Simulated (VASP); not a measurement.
# Cu2O (Pn-3m) in VASP: notebook, part 2 of 2

VASP 6.6.1. The steps go on from the part before.

### 3 G0W0 quasiparticle levels, PBE

The input, POSCAR:

```
Cu2O
1.0
    4.2700000000      0.0000000000      0.0000000000
    0.0000000000      4.2700000000      0.0000000000
    0.0000000000      0.0000000000      4.2700000000
Cu O
4 2
Direct
    0.2500000000      0.2500000000      0.2500000000
    0.2500000000      0.7500000000      0.7500000000
    0.7500000000      0.2500000000      0.7500000000
    0.7500000000      0.7500000000      0.2500000000
    0.0000000000      0.0000000000      0.0000000000
    0.5000000000      0.5000000000      0.5000000000
```

The input, INCAR.step1:

```
SYSTEM = Cu2O
PREC = Accurate
ENCUT = 500
EDIFF = 1E-8
ISMEAR = 0
SIGMA = 0.01
LREAL = .False.
LASPH = .True.
NELM = 80
ALGO = Normal
LWAVE = .True.
LCHARG = .False.
GGA = PE
```

The input, INCAR.step2:

```
SYSTEM = Cu2O
PREC = Accurate
ENCUT = 500
EDIFF = 1E-8
ISMEAR = 0
SIGMA = 0.01
LREAL = .False.
LASPH = .True.
NELM = 1
ALGO = Exact
LWAVE = .True.
LCHARG = .False.
GGA = PE
NBANDS = 376
LOPTICS = .True.
ISTART = 1
```

The input, INCAR.step3:

```
SYSTEM = Cu2O
PREC = Accurate
ENCUT = 500
EDIFF = 1E-8
ISMEAR = 0
SIGMA = 0.01
LREAL = .False.
LASPH = .True.
ALGO = EVGW0
LWAVE = .False.
LCHARG = .False.
GGA = PE
NELMGW = 1
NBANDS = 376
ENCUTGW = 113.3
NOMEGA = 48
PRECFOCK = Fast
ISTART = 1
NBANDSGW = 36
```

The input, KPOINTS:

```
regular mesh
0
Gamma
  2 2 2
  0 0 0
```

Potentials or basis: VASP PAW PBE potentials, release 64 (Cu_GW, O_GW).

Run with:

```bash
> cat potpaw_PBE.64/Cu_GW/POTCAR potpaw_PBE.64/O_GW/POTCAR > POTCAR
> cp INCAR.step1 INCAR
> mpirun -np 1 vasp_std > vasp.out
> cp INCAR.step2 INCAR
> mpirun -np 1 vasp_std > vasp.out
> cp INCAR.step3 INCAR
> mpirun -np 1 vasp_std > vasp.out
```

OUTCAR:

```text
SYSTEM = Cu2O
   PREC = Accurate
   ENCUT = 500
   EDIFF = 1E-8
   ISMEAR = 0
   LREAL = .False.
   LASPH = .True.
   GGA = PE
   NELMGW = 1
   ENCUTGW = 113.3
   PRECFOCK = Fast
   ISTART = 1

 ion  position               nearest neighbor table
   1  0.250  0.250  0.250-   5 1.85   6 1.85
   2  0.250  0.750  0.750-   5 1.85   6 1.85
   3  0.750  0.250  0.750-   5 1.85   6 1.85
   4  0.750  0.750  0.250-   5 1.85   6 1.85
   5  0.000  0.000  0.000-   1 1.85   2 1.85   3 1.85   4 1.85
   6  0.500  0.500  0.500-   1 1.85   2 1.85   3 1.85   4 1.85

  LATTYP: Found a simple cubic cell.
 ALAT       =     4.2700000000

  Lattice vectors:

 A1 = (   4.2700000000,   0.0000000000,   0.0000000000)
 A2 = (   0.0000000000,   4.2700000000,   0.0000000000)
 A3 = (   0.0000000000,   0.0000000000,   4.2700000000)

Analysis of symmetry for initial positions (statically):
=====================================================================
 Subroutine PRICEL returns:
 Original cell was already a primitive cell.

 Routine SETGRP: Setting up the symmetry group for a
 simple cubic supercell.

 Subroutine GETGRP returns: Found 48 space group operations
 (whereof 24 operations were pure point group operations)
 out of a pool of 48 trial point group operations.

The static configuration has the point symmetry T_d .
 The point group associated with its full space group is O_h .

Analysis of symmetry for dynamics (positions and initial velocities):
=====================================================================
 Subroutine PRICEL returns:
 Original cell was already a primitive cell.

 Routine SETGRP: Setting up the symmetry group for a
 simple cubic supercell.

 Subroutine GETGRP returns: Found 48 space group operations
 (whereof 24 operations were pure point group operations)
 out of a pool of 48 trial point group operations.

The dynamic configuration has the point symmetry T_d .
 The point group associated with its full space group is O_h .
[... 78 lines left out ...]
   ISTART =      1    job   : 0-new  1-cont  2-samecut
   ICHARG =      0    charge: 1-file 2-atom 10-const
   ISPIN  =      1    spin polarized calculation?
   LNONCOLLINEAR =      F non collinear calculations
   LSORBIT =      F    spin-orbit coupling
   LASPH  =      T    aspherical Exc in radial PAW
   ENCUT  =  500.0 eV  36.75 Ry    6.06 a.u.   7.79  7.79  7.79*2*pi/ulx,y,z
   NELM   =     60;   NELMIN=  2; NELMDL=  0     # of ELM steps
   EDIFF  = 0.1E-07   stopping-criterion for ELM
   LREAL  =      F    real-space projection
   EDIFFG = 0.1E-06   stopping-criterion for IOM
   NSW    =      0    number of steps for IOM
   IBRION =     -1    ionic relax: 0-MD 1-quasi-New 2-CG
   NFREE  =      0    steps in history (QN), initial steepest desc. (CG)
   ISIF   =      0    stress and relaxation
   ISYM   =      3    0-nonsym 1-usesym 2-fastsym
   POTIM  = 0.5000    time-step for ionic-motion
   TEBEG  =    0.0;   TEEND  =   0.0 temperature during run
   PSTRESS=    0.0 pullay stress
   NELECT =      56.0000    total number of electrons
   NUPDOWN=      -1.0000    fix difference up-down
   EMIN   =  10.00;   EMAX   =-10.00  energy-range for DOS
   EFERMI =   0.00;   METHOD = LEGACY
   ISMEAR =     0;   SIGMA  =   0.01  broadening in eV -4-tet -1-fermi 0-gaus
   EFERMI_NEDOS =   21; number of points for ismear=-14 and -15
   IALGO  =     38    algorithm
   IMIX   =      4    mixing-type and parameters
     AMIX     =   0.40;   BMIX     =  1.00
     AMIX_MAG =   1.60;   BMIX_MAG =  1.00
  volume/ion in A,a.u.               =      12.98        87.56
  Fermi-wavevector in a.u.,A,eV,Ry     =   1.466818  2.771885 29.273693  2.151556
  Thomas-Fermi vector in A             =   2.582510
   LORBIT       =      0    0 simple, 1 ext, 2 COOP (PROOUT), +10 PAW based schemes
   GGA     = PE    functional components
   LHFCALC =     T    Hartree Fock is set to
   PRECFOCK=fast      Normal, Fast or Accurate (Low or Medium for compatibility)
   ENCUT4O =  -1.0   cutoff for four orbital integrals eV
   NKREDX  =     1    reduce k-point grid by
   NKREDY  =     1    reduce k-point grid by
   NKREDZ  =     1    reduce k-point grid by
   AEXX    =    1.0000 exact exchange contribution
   HFSCREEN=    0.0000 screening length (either q_TF or 0.3 A-1)
   HFSCREENC=   0.0000 screening length for correlation (either q_TF or 0.3 A-1)
   ENCUTFOCK=  -1.0 apply spherical cutoff to Coloumb kernel
   IVDW    =     0    specifies the selected vdW correction
   LEPSILON=     F    determine dielectric tensor
   LRPA    =     F    only Hartree local field effects (RPA)
   LRPAFORCE           =     F    calculate RPA forces
   ENCUTGW             = 113.3    cutoff for response function in eV
   ENCUTGWSOFT         =  90.6    soft cutoff for Coulomb kernel in GW response function in eV
   ENCUTLF             =  -1.0    cutoff for local field effects
   NELMGW              =     1    number of iterations in solving QP/BSE equation
   NELMHF              =     1    number of iterations in the inner HF iteration
   NKREDLFX            =     1    NKREDLFY  =   1   NKREDLFZ  =   1
 non-spin polarized calculation
 Gauss-broadening in eV      SIGMA  =   0.01
  energy-cutoff  :      500.00
  volume of cell :       77.85
 maximum number of plane-waves:      2000
 NGX is ok and might be reduce to    32
  NGX = 18; NGY = 18; NGZ = 18
   NGX = 15   NGY = 15   NGZ = 15
 maximum number of plane-waves:       228
 NGX is ok and might be reduce to    16

 QP shifts <psi_nk| G(iteration)W_0 |psi_nk>: iteration 1
 for sc-GW calculations column KS-energies equals QP-energies in previous step
 and V_xc(KS)=  KS-energies - (<T + V_ion + V_H > + <T+V_H+V_ion>^1  + <V_x>^1)

 k-point   1 :       0.0000    0.0000    0.0000
  band No.  KS-energies  QP-energies   sigma(KS)   V_xc(KS)     V^pw_x(r,r')   Z            occupation Imag(sigma)

      1     -16.6829     -17.6002     -20.7731     -19.2584     -30.8141       0.6056       2.0000       0.9852
      2     -15.9523     -16.9601     -21.4871     -19.8875     -31.2945       0.6300       2.0000       0.8721
      3      -3.7835      -4.0106     -17.7386     -17.3859     -24.6520       0.6438       2.0000       0.6566
      4      -3.7835      -4.0106     -17.7386     -17.3859     -24.6520       0.6438       2.0000       0.6566
      5      -3.7835      -4.0106     -17.7386     -17.3859     -24.6520       0.6438       2.0000       0.6566
      6      -1.4659      -1.9080     -12.5590     -11.9054     -17.5707       0.6763       2.0000       0.5826
[... 148 lines left out ...]
     35      10.4328      10.4052     -10.0788     -10.0424      -4.6029       0.7575       0.0000      -0.3333
     36      11.0022      11.5281     -12.0802     -12.7791      -5.8296       0.7526       0.0000      -0.4788
```

OUTCAR.step1:

```text
SYSTEM = Cu2O
   PREC = Accurate
   ENCUT = 500
   EDIFF = 1E-8
   ISMEAR = 0
   LREAL = .False.
   LASPH = .True.
   NELM = 80
[... 358 lines left out ...]
      3.20250      3.20250      1.06750         0.000000     -0.000000     -0.000000
      0.00000      0.00000      0.00000         0.000000      0.000000      0.000000
      2.13500      2.13500      2.13500        -0.000000      0.000000      0.000000
 -----------------------------------------------------------------------------------
    total drift:                               -0.000000      0.000000      0.000000

  FREE ENERGIE OF THE ION-ELECTRON SYSTEM (eV)
  ---------------------------------------------------
  free  energy   TOTEN  =       -27.0705023347 eV

  energy  without entropy=      -27.0705023347  energy(sigma->0) =      -27.07050233
```

OUTCAR.step2:

```text
SYSTEM = Cu2O
   PREC = Accurate
   ENCUT = 500
   EDIFF = 1E-8
[... 724 lines left out ...]
  --------------------------------------------------------------------------------------------------------------
     0.00000    31.13337    31.13337    31.13337    -0.00000    -0.00000    -0.00000
     2.02448     0.90794     0.90794     0.90794    -0.00000    -0.00000     0.00000
     4.04896     2.99643     2.99643     2.99643    -0.00000    -0.00000     0.00000
     6.07344    -2.75244    -2.75244    -2.75244    -0.00000    -0.00000    -0.00000
     8.09793    -0.25605    -0.25605    -0.25605    -0.00000    -0.00000     0.00000
    10.12241    -0.09585    -0.09585    -0.09585    -0.00000    -0.00000    -0.00000
[... 92 lines left out ...]
   198.39918     0.97079     0.97079     0.97079     0.00000     0.00000     0.00000
   200.42366     0.97150     0.97150     0.97150     0.00000     0.00000     0.00000
```

Run time: 2.2 min. Hardware: 1 thread of Intel Xeon 6975P-C (Granite Rapids), shared host; peak memory 0.85 GiB.

Results:

```
Quasiparticle gap                                   : 1.24 eV
Least direct quasiparticle gap                      : 1.24 eV
Band gap of the starting levels on the mesh         : 0.52 eV
Least direct gap of the starting levels on the mesh : 0.52 eV
```

Caveat: the k points lie up to 0.74 Å⁻¹ apart; screening cutoff and mesh are small and nothing is extrapolated, so the quasiparticle values aren't converged.

Refining the calculation:

The output of one of the VASP runs behind these results (Cu2O, GW on PBE, 2×2×2 mesh) holds a warning:

```
Automatic setting of frequency mesh for GW failed. Frequency mesh
properly not suitable for determining QP energies. Consider
increasing number of kpoints.
```

The frequency grid, with NOMEGA = 48 and OMEGAMAX left to VASP, is too coarse for a Kohn–Sham gap of 0.52 eV. The warning speaks of k-points, but it appears when OMEGAMAX/NOMEGA is more than about half the Kohn–Sham gap, and a denser frequency grid ends it on the same k mesh.

So the calculation was run again with these lines in the INCAR, and nothing else changed:

```
NOMEGA = 128
OMEGAMAX = 30
```

The warning no longer appears. A third run, with NOMEGA = 224, tests whether that is enough.

|  | first run | second run | third run |
| --- | --- | --- | --- |
| quasiparticle gap (eV) | 1.24 | 1.21 | 1.20 |

Here the coarse grid did little harm: the three gaps lie within 0.04 eV. That could only be known by checking. The k mesh, the bands and the response cutoff are unchanged, so this says nothing about their convergence.

All runs used VASP 6.6.1, the later ones in a build with local bug fixes that don't change this comparison. The second took 157 s on one core of an Intel Xeon 6975P-C, on a shared host.
